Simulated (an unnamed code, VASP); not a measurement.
# BeBr2 at 9 levels of theory: results, times and hardware

The system is a crystal of composition BeBr2. A run at the G₀W₀@PBE level (3 atoms, 4×4×4 k mesh) finished in 7.5 s in the unnamed code, on one NVIDIA H100 GPU and 2 threads of an AMD EPYC 7R13 (Zen 3).

Cell: 3 atoms, space group Fm-3m, edges of 4.580 Å, angles of 60°, 22.64 Å³ per atom. Single points, computed with the unnamed code. Settings: no spin polarisation.

| Method | Basis | k mesh | Gap (eV) | Pressure (GPa) | Wall time | Hardware | Notes |
| --- | --- | --- | --- | --- | --- | --- | --- |
| PBE | PAW, 420 eV | 6×6×6 | 0.24 | 0.2 | 0.43 s | 4 threads, Arm Neoverse V2 | also forces and stress |
| r²SCAN | PAW, 500 eV | 6×6×6 | 0.81 | 0.0 | 3.0 s | 2 threads, Arm Neoverse N1 | also forces and stress |
| HF | PAW, 420 eV | 6×6×6 | 7.24 | 3.8 | 3.1 min | 2 threads, Intel Xeon at 2.5 GHz (Skylake/Cascade Lake) | also forces, stress, bands on a path and fields on a grid |
| HSE06 | PAW, 420 eV | 4×4×4 | 1.08 | −0.9 | 13 s | 4 threads, Arm Neoverse V1 | also forces, stress, bands on a path and fields on a grid |
| HSE06 | PAW, 420 eV | 6×6×6 | 1.08 | −0.9 | 1.7 min | 2 threads, Arm Neoverse N1 | also forces, stress and bands on a path |
| PBE0 | PAW, 420 eV | 6×6×6 | 1.73 | −0.9 | 3.5 min | 2 threads, Intel Xeon at 2.5 GHz (Skylake/Cascade Lake) | also forces, stress and bands on a path |
| G₀W₀@HSE06 | PAW, 420 eV | 4×4×4 | 1.67 | – | 13 s | 1 × NVIDIA H100 + 2 threads, AMD EPYC 7R13 (Zen 3) | 372 empty bands; screening to 180 eV; contour deformation |
| G₀W₀@PBE | PAW, 420 eV | 4×4×4 | 1.30 | – | 7.5 s | 1 × NVIDIA H100 + 2 threads, AMD EPYC 7R13 (Zen 3) | 722 empty bands; screening to 260 eV; contour deformation |
| G₀W₀@PBE0 | PAW, 420 eV | 4×4×4 | 1.89 | – | 17 s | 1 × NVIDIA H100 + 2 threads, AMD EPYC 7R13 (Zen 3) | 372 empty bands; screening to 180 eV; contour deformation |

No ratio to PBE is drawn for the higher levels, since the runs differ in hardware and settings. From PBE to HSE06 (6×6×6 mesh) the gap goes from 0.24 to 1.08 eV. The 1.67 eV of G₀W₀@HSE06 is a quasiparticle gap; its starting point has 1.08 eV.

The cell is the same as above. Single points, run with VASP 6.6.1. Settings: no spin polarisation.

| Method | Basis | k mesh | Gap (eV) | Pressure (GPa) | Hardware | Notes |
| --- | --- | --- | --- | --- | --- | --- |
| PBE | PAW (Be, Br), 600 eV | 4×4×4 | 0.23 | 0.2 | 1 MPI rank, Intel Xeon Platinum 8488C (Sapphire Rapids) | also fields on a grid |
| r²SCAN | PAW (Be, Br), 660 eV | 6×6×6 | 0.82 | 0.0 | 1 MPI rank, Intel Xeon Platinum 8488C (Sapphire Rapids) |  |
| HSE06 | PAW (Be, Br), 520 eV | 4×4×4 | 1.07 | −1.0 | 1 MPI rank, Intel Xeon Platinum 8375C (Ice Lake) | also fields on a grid |
| G₀W₀@PBE | PAW (Be_GW, Br_GW), 500 eV | 4×4×4 | 1.21 | – | 1 MPI rank, Intel Xeon Platinum 8259CL (Cascade Lake) | 263 bands; screening to 140 eV; PRECFOCK = Fast |

The 1.21 eV of G₀W₀@PBE is a quasiparticle gap; its starting point has 0.23 eV. r²SCAN and HSE06 include a first step with PBE.

The starting cell is the same as above. Relaxation of cell and atoms, computed with VASP 6.6.1. Settings: plane waves to 600 eV with PAW (Be, Br); a 4×4×4 k mesh; no spin polarisation; HSE06 with 1 MPI rank on an AMD EPYC 9R14 (Zen 4). Result: relaxed volume 22.18 Å³/atom, gap 1.12 eV.

HSE06 includes a first relaxation with PBE.

Starting cell: 3 atoms, space group Fm-3m, edges of 4.585 Å, angles of 60°, 22.72 Å³ per atom. Relaxations of cell and atoms, computed with the unnamed code. Settings: a 6×6×6 k mesh; no spin polarisation. Each run used 2 threads of an Intel Xeon at 2.5 GHz (Skylake/Cascade Lake).

| Method | Basis | Relaxed volume (Å³/atom) | Gap (eV) | Wall time | Notes |
| --- | --- | --- | --- | --- | --- |
| PBEsol | PAW, 420 eV | 21.77 | 0.30 | 8.6 s |  |
| r²SCAN | PAW, 500 eV | 22.64 | 0.81 | 32 s | also fields on a grid |

No cost ratio is given, since the runs differ in settings.

The r²SCAN (unnamed code, relaxation) run was launched with `dft run input.yaml --threads 2 --pin off --max-ram 2211MiB --backend cpu --events-out ev --progress --plain --runs-dir out`.

Each time is the wall time of a single run on a shared host, where other jobs can slow it. Other jobs may have used the GPU too. The times of the unnamed code are those of a development build of December 2026. Gaps are read on the k mesh, which can miss the band edges. The results hold for the settings shown, and need not be converged.

Refining the calculation:

There is a warning in the output of one of the VASP runs behind these results (BeBr2, GW on PBE, 4×4×4 mesh):

```
Automatic setting of frequency mesh for GW failed. Frequency mesh
properly not suitable for determining QP energies. Consider
increasing number of kpoints.
```

The frequency grid, with NOMEGA = 48 and OMEGAMAX left to VASP, is too coarse for a Kohn–Sham gap of 0.23 eV. The warning speaks of k-points, but it appears when OMEGAMAX/NOMEGA is more than about half the Kohn–Sham gap, and a denser frequency grid ends it on the same k mesh.

So the calculation was run again with these lines in the INCAR, and nothing else changed:

```
NOMEGA = 288
OMEGAMAX = 30
```

The warning no longer appears. A third run, with NOMEGA = 432, tests whether that is enough.

|  | first run | second run | third run |
| --- | --- | --- | --- |
| quasiparticle gap (eV) | 1.21 | 1.17 | 1.16 |
| least direct quasiparticle gap (eV) | 1.93 | 1.90 | 1.89 |

Here the coarse grid did little harm: the three values of the gap lie within 0.05 eV, and those of the direct gap within 0.04 eV. That could only be known by checking. The k mesh, the bands and the response cutoff are unchanged, so this says nothing about their convergence.

All runs used VASP 6.6.1, the later ones in a build with local bug fixes that don't change this comparison.

The VASP runs were started with `mpirun -np 1 vasp_std > vasp.out`.
